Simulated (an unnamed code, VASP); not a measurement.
# W2N: VASP beside the unnamed code, part 2 of 2

Wanted: the spread between two codes on one cell, functional and k mesh. The cell is taken from a series of runs on this material, whose earlier steps may have relaxed, scaled, displaced or heated it; both programs get it as it stands.

VASP 6.6.1 and the unnamed code.

So far: The structure; VASP: zone-centre phonons, PBE.

## (3) the unnamed code: zone-centre phonons, PBE

Level of this step: the unnamed code beside VASP: Kohn-Sham DFT, plane waves, PBE (unnamed code).

The unnamed code runs on its PAW soft_1 files.

The same cell, functional, mesh and smearing now go to the unnamed code, which takes its cutoff from its data sets.

Input file input.yaml:

```yaml
crystal:
  lattice:
    - [2.751876888, 0.0, 0.0]
    - [-1.375938444, 2.3831952931, 0.0]
    - [0.0, 0.0, 29.6237063742]
  atoms:
    - { symbol: "N", position: [0.0, 0.0, 0.3375674831] }
    - { symbol: W, position: [0.3333333333, 0.6666666667, 0.3873323886] }
    - { symbol: W, position: [0.6666666667, 0.3333333333, 0.2878025776] }
  periodic: [true, true, false]
kpoints:
  mp_grid: { grid: [18, 18, 1] }
hamiltonian:
  xc: pbe
  pseudopotentials: { kind: paw, paw: { folder: soft_1 } }
scf:
  occupations: { method: methfessel_paxton, width: 0.2 }
output:
  eigenvalues: true
phonons:
  method: dfpt
```

Command:

```sh
> dft run input.yaml --threads 4 --pin off --max-ram 16384MiB --backend cpu --events-out ev --progress --plain --runs-dir out
```

Numbers of over 12 decimals in the logs are rounded to 6 here.

What it wrote:

```text
Warning: crystal.symmetry: narrowed to the stabiliser of the run's FFT grids — unitary ops 12 → 6. A phonons.method: dfpt run fills in the rows of the dynamical matrix that it does not solve by its symmetry operations, which is exact only for operations that map its FFT grids onto themselves: filled in by any other, the frequencies could depend on the order in which like atoms are typed, or, by more than the grids' own error, on where the crystal sits among the grids' points. Excluded: 6 operations. The run can therefore solve more perturbations, solve them on more k-points, or both, and cost more. [rest of the remark cut]
Engine: dft, aarch64-unknown-linux-gnu
Pseudopotentials: kind: paw
Pseudopotential: N, paw, valence charge 5, recommended cutoff 420 eV (normal), soft_1/N.paw
Pseudopotential: W, paw, valence charge 14, recommended cutoff 420 eV (normal), soft_1/W.paw
Functional definition: PBE
  parameter kappa = 0.804
  parameter beta = 0.066725
  exchange = pbe_x(kappa = kappa, mu = beta*pi^2/3)
  correlation = pbe_c(beta = beta)
Crystal: 3 atoms, lattice volume = 194.280 Å³
Basis set: ecut = 420 eV, 3789 PW (Γ), exchange–correlation on 40×40×400 points (8 copies of the dense FFT grid, shifted against one another)
Bands: 21, of which v1, the nominal top of the filled ones, is band 17 counted from 1 (16 counted from 0)
Symmetry: 12 space group operations
k-points: 91 of 324 (irreducible under 2 space group operations, time reversal used)
Non-local potential: N, projectors of the file, l = 0: 2, l = 1: 2, l = 2: 1
Non-local potential: W, projectors of the file, l = 0: 3, l = 1: 2, l = 2: 2, l = 3: 1
PAW form: soft (Blöchl's): semilocal exchange-correlation on the pseudo side does not see the compensation charge
PAW one-centre angular grid: N, 110 points (default); XC on 64 Gauss nodes
PAW one-centre angular grid: W, 590 points (default); XC on 64 Gauss nodes
Initial density: superposition of atomic densities (neutral atoms: chi_scale 0, normalization atom)
Initial wavefunctions: pseudopotential atomic-orbital guess
Functional: x = pbe(κ = 0.804, μ = 0.219515), c = pbe(β = 0.066725)
SCF iter   1: F=—  HF=-21154.789037 eV  |F-HF|=—  |Δ(HF+E_count)|=         —  Δρ=5.50e-2  dr2=7.85e0  ethr=3.10e-3  ⟨swp⟩=12.0  Hψ=16086  notcnv=0
preconditioner: auto → LDOS  [metal: Δε(μ)=0.081 eV  Ē_g=8.289 eV  σ=0.200 eV  W_gap=0.33  n_scr=18 (ndim 8)  ℏωp=11.0 eV  f_vac=0.736  D(μ)=2.30/eV (n_scr^D=12)  β→1.0]
SCF iter   2: F=—  HF=-21153.150848 eV  |F-HF|=—  |Δ(HF+E_count)|=    1.64e0  S|Δr|=    0.00e0  Δρ=2.29e-2  dr2=7.24e-1  ethr=3.10e-3  ⟨swp⟩=4.2  Hψ=6444  notcnv=0  defer=23
SCF iter   3: F=—  HF=-21152.951984 eV  |F-HF|=—  |Δ(HF+E_count)|=   1.99e-1  S|Δr|=    0.00e0  Δρ=4.36e-3  dr2=4.26e-2  ethr=2.19e-3  ⟨swp⟩=3.4  Hψ=5088  notcnv=0
SCF iter   4: F=—  HF=-21152.950766 eV  |F-HF|=—  |Δ(HF+E_count)|=   1.22e-3  S|Δr|=    0.00e0  Δρ=1.53e-3  dr2=8.07e-3  ethr=1.29e-4  ⟨swp⟩=3.3  Hψ=4166  notcnv=0
SCF iter   5: F=—  HF=-21152.949553 eV  |F-HF|=—  |Δ(HF+E_count)|=   1.21e-3  S|Δr|=    0.00e0  Δρ=4.60e-4  dr2=3.92e-4  ethr=2.45e-5  ⟨swp⟩=3.9  Hψ=4367  notcnv=0
SCF iter   6: F=—  HF=-21152.949690 eV  |F-HF|=—  |Δ(HF+E_count)|=   1.37e-4  S|Δr|=    0.00e0  Δρ=1.31e-4  dr2=6.45e-5  ethr=1.19e-6  ⟨swp⟩=3.9  Hψ=4645  notcnv=0
SCF iter   7: F=—  HF=-21152.949702 eV  |F-HF|=—  |Δ(HF+E_count)|=   1.20e-5  S|Δr|=    0.00e0  Δρ=3.60e-5  dr2=5.09e-6  ethr=1.95e-7  ⟨swp⟩=3.7  Hψ=3814  notcnv=0
SCF iter   8: F=—  HF=-21152.949704 eV  |F-HF|=—  |Δ(HF+E_count)|=   1.85e-6  S|Δr|=    0.00e0  Δρ=9.20e-6  dr2=1.77e-7  ethr=1.54e-8  ⟨swp⟩=3.9  Hψ=4620  notcnv=0
SCF iter   9: F=—  HF=-21152.949675 eV  |F-HF|=—  |Δ(HF+E_count)|=   2.83e-5  S|Δr|=    0.00e0  Δρ=1.86e-6  dr2=1.45e-8  ethr=5.38e-10  ⟨swp⟩=3.9  Hψ=4563  notcnv=0
SCF iter  10: F=—  HF=-21152.949675 eV  |F-HF|=—  |Δ(HF+E_count)|=   1.94e-8  S|Δr|=    0.00e0  Δρ=4.69e-7  dr2=3.25e-10  ethr=4.40e-11  ⟨swp⟩=4.3  Hψ=4529  notcnv=0
SCF iter  11: F=—  HF=-21152.949675 eV  |F-HF|=—  |Δ(HF+E_count)|=   5.22e-9  S|Δr|=    0.00e0  Δρ=9.21e-8  dr2=1.08e-11  ethr=1.00e-12  ⟨swp⟩=4.1  Hψ=4942  notcnv=0
SCF iter  12: F=-21152.949675 eV  HF=-21152.949675 eV  |F-HF|=4.37e-11  |Δ(HF+E_count)|=  3.75e-10  S|Δr|=    0.00e0  Δρ=2.05e-8  dr2=5.45e-13  ethr=1.00e-12  ⟨swp⟩=15.5  Hψ=15896  notcnv=0
SCF 1 converged in 12 iterations: F = -21152.949675 eV  dr2 = 5.45e-13
  greatest PAW one-centre occupation: 0.999 electrons in one spin orbital (limit 2), on the W atom at site 2 (counted from 0), in its partial waves of l = 0
DFPT response loops at Γ: preconditioner auto → none (partly filled bands, converged f_vac=0.740); β = 0.50; Broyden in place of MSR1
SCF converged after 12 iterations
Stability not checked: this state was not tested for a lower state beside it, because cold or Methfessel-Paxton smearing, or corrected tetrahedra, fill the levels in a way that the test cannot read (fill_not_monotonic; see scf.lower_state_search)
Free energy (F): -21152.949675 eV
Harris-Foulkes:  -21152.949675 eV  (|F-HF|=4.37e-11)
Internal energy: -21152.950589 eV  (E = F + TS)
E sigma→0 (E₀):  -21152.949904 eV
Entropy (-TS):   0.000913 eV (0.304 meV/atom)
Fermi energy:    -5.332324 eV
--- Per-component energies (eV) ---
  E_band       = -1032.000091
  E_kinetic    = 971.476917
  E_local      = -87699.816557  (includes V_loc(G=0)·N_el)
  E_nonlocal   = -15.062452
  E_hartree    = 43295.492781
  E_xc         = -592.446280
  E_vxc        = -534.898174  (∫ρ·V_xc dr)
  E_paw        = -17283.549454  (= ΣΔE_a)
  E_vpaw       = -344.686495  (= ΣTr[D̂ρ^β])
  E_aug_tail   = 0.001140  (compensation charges beyond the density's cutoff)
  E_ewald      = 40170.953317
  E_smearing   = 0.000913  (= −TS)
  E_closure    = 0.000000  (closes the sum)
  Σ components = -21152.949675   (vs F -21152.949675, Δ=0.00e0)
--- Band table (eV; the first three rows and the last of 91) ---
  k-point 0: bands = [... 13 lower, -6.7107, -6.6919, -6.5544, -6.3097, -6.3097, -4.6330, -4.6330, -3.4319]
  k-point 1: bands = [... 13 lower, -7.0679, -6.6214, -6.5830, -6.1849, -6.1324, -4.7757, -4.6515, -3.3701]
  k-point 2: bands = [... 13 lower, -7.6252, -6.7486, -6.4679, -5.9637, -5.8150, -5.0029, -4.6286, -3.2594]
  k-point 90: bands = [... 13 lower, -7.3389, -7.0955, -6.6765, -5.2039, -4.0948, -3.6105, -2.2808, -1.8798]
--- Phonons (Γ-DFPT): 6 representative perturbations + reference, on 91 of 324 k-points (Σ response iterations 33) ---
  ASR residual: 4.153e-5 → 0.000e0 eV/Å²; symmetrization residual: 8.650e-6 eV/Å²
  The last average, over the group as it would stand without the narrowing to the FFT grids, took up to 2.144e-7 eV/Å² of the zone centre's force constants
  ASR residual per site (eV/Å²): 4.15e-5 3.28e-5 3.26e-5
  Γ frequencies (cm⁻¹): 0.00 0.00 0.00 88.53 88.53 154.96 322.03 322.03 562.87
  non-analytic LO–TO correction: not included (Born effective charges unavailable; polar crystals: no LO–TO splitting at Γ)
```

Wall time 84 s (4 threads of Arm Neoverse V1, shared host); peak memory 1.3 GiB.

The column dr2 measures how far the density is from self-consistency, as an energy; F and HF (Harris–Foulkes) agree once it is small.

## (4) Differences

Known differences besides the potentials themselves: the unnamed code cuts the interaction across the vacuum, VASP repeats the sheet with a dipole correction (LDIPOL); the data sets hold 33 valence electrons in the unnamed code (on its PAW soft_1 files) and 17 in VASP; the cutoff is 420 eV in the unnamed code and 600 eV in VASP. Total energies have different zeros and are not compared.

Both answers:

| quantity | unnamed code | VASP | difference |
| --- | --- | --- | --- |
| frequency 1 of the sorted lists (cm⁻¹) | 0.0 | -42.1 | +42.1 |

That frequency is where the two lists differ most. Here are all the zone-centre modes by rising frequency (cm⁻¹; imaginary ones negative). Three are rigid translations and should lie at zero:

| program | modes |
| --- | --- |
| unnamed code | 0.0, 0.0, 0.0, 88.5, 88.5, 155.0, 322.0, 322.0, 562.9 |
| VASP | -42.1, -0.1, -0.1, 90.5, 90.5, 157.4, 335.2, 335.2, 525.8 |

Not compared: the zone-centre modes one by one (VASP has an acoustic mode far from zero). Where the cell holds vacuum, a pressure given here is an average over it and none of the material.

## (5) What the set-up changes

Further runs change the set-up of one program: the unnamed code's method, potentials or start, or VASP's data sets, cutoff or form of LDA. The table gives that difference for each run.

| run | frequency 1 of the sorted lists (cm⁻¹) |
| --- | --- |
| as above | 42 |
| VASP with the data sets N and W_sv | 502 |

## (6) Outcome

```
difference in frequency 1 of the sorted lists (zone-centre phonons, PBE) : 42 cm⁻¹
```

In words: The difference in frequency 1 of the sorted lists is 42 cm⁻¹ (zone-centre phonons, PBE). The data sets hold unlike numbers of valence electrons (33 in the unnamed code and 17 in VASP), so part of the differences may come from the potentials. Zone-centre phonons, PBE, VASP with the data sets N and W_sv: the difference in frequency 1 of the sorted lists goes from 42 to 502 cm⁻¹. How closely two codes agree says nothing of how well the functional describes the real material.

## Rerun: the dipole correction in a response run

The main run discussed here is shown in an earlier part, not in this one.

The input of VASP's phonon run of W2N at PBE with N + W combines linear response (IBRION = 8) with the dipole correction (LDIPOL). VASP doesn't warn of that, but in this version the combination can spoil the modes that move atoms along the normal. The modes show it: a free slab can be moved in any direction at no cost, so three of them must be zero, yet only two lie within 10 cm⁻¹ of zero.

The rerun leaves the dipole correction out. Changes to INCAR:

```diff
-LDIPOL = .TRUE.
-IDIPOL = 3
-DIPOL = 0.5 0.5 0.338
-LVHAR = .TRUE.
-KPAR = 2
+KPAR = 4
```

KPAR shares the k points among the ranks. Before and after:

| run | LDIPOL |
| --- | --- |
| first run | on |
| rerun | off |
| finite displacements | on |

The modes in cm⁻¹, with imaginary ones negative and each column sorted, so that a row need not be the same vibration throughout:

| no. | first run | rerun | finite displacements | unnamed code, unchanged |
| --- | --- | --- | --- | --- |
| 1 | -42.1 | -0.1 | -0.1 | 0.0 |
| 2 | -0.1 | -0.1 | -0.1 | 0.0 |
| 3 | -0.1 | -0.1 | 0.0 | 0.0 |
| 4 | 90.5 | 90.5 | 90.4 | 88.5 |
| 5 | 90.5 | 90.5 | 90.4 | 88.5 |
| 6 | 157.4 | 157.4 | 157.3 | 155.0 |
| 7 | 335.2 | 335.2 | 335.2 | 322.0 |
| 8 | 335.2 | 335.2 | 335.2 | 322.0 |
| 9 | 525.8 | 578.8 | 579.3 | 562.9 |

Finite displacements (IBRION = 6) are an independent check, and do work with the dipole correction. Row by row, the rerun and that check differ by at most 0.5 cm⁻¹. The first run was on 2 MPI ranks of Intel Xeon Platinum 8488C (Sapphire Rapids), shared host. The new runs used another build of VASP 6.6.1, on 4 MPI ranks of AMD EPYC (Zen 3) in a virtual machine, shared host.

The same test was made on these other runs of the study (modes are numbered from the lowest):

| run | quantity | first | rerun |
| --- | --- | --- | --- |
| PBE phonon run, N + W_sv | mode 1 (cm⁻¹) | -502.5 | -0.2 |
|  | mode 9 (cm⁻¹) | 512.3 | 569.2 |

The run with the data sets N and W_sv had the dipole correction on too, so the difference in frequency given for it above doesn't measure what the data sets change. Row by row, its rerun and the unnamed code differ by at most 6.4 cm⁻¹.

Row by row, the first run and the rerun differ most at no. 1 (-42.1 against -0.1 cm⁻¹) and no. 9 (525.8 against 578.8 cm⁻¹). Row by row, the rerun and the unnamed code differ most at no. 7 (335.2 against 322.0 cm⁻¹), no. 8 (335.2 against 322.0 cm⁻¹) and no. 9 (578.8 against 562.9 cm⁻¹). These values supersede the first ones. Other numbers and conclusions that rest on the first run may be off too.

[Lines on the potential files, build, host, timing and source positions are cut from VASP's logs without a mark.]

[Logs are printed without paths, hosts, clocks, repeated set-up lines and the standing remarks that a program may print on its own settings, such as how far it seeks lower states.]

[Hosts, paths, dates, database ids (printed as entryN), source tags and the programs' standing remarks are cut or masked in the printed files.]

[VASP runs that did not converge can be left out without a line of their own.]
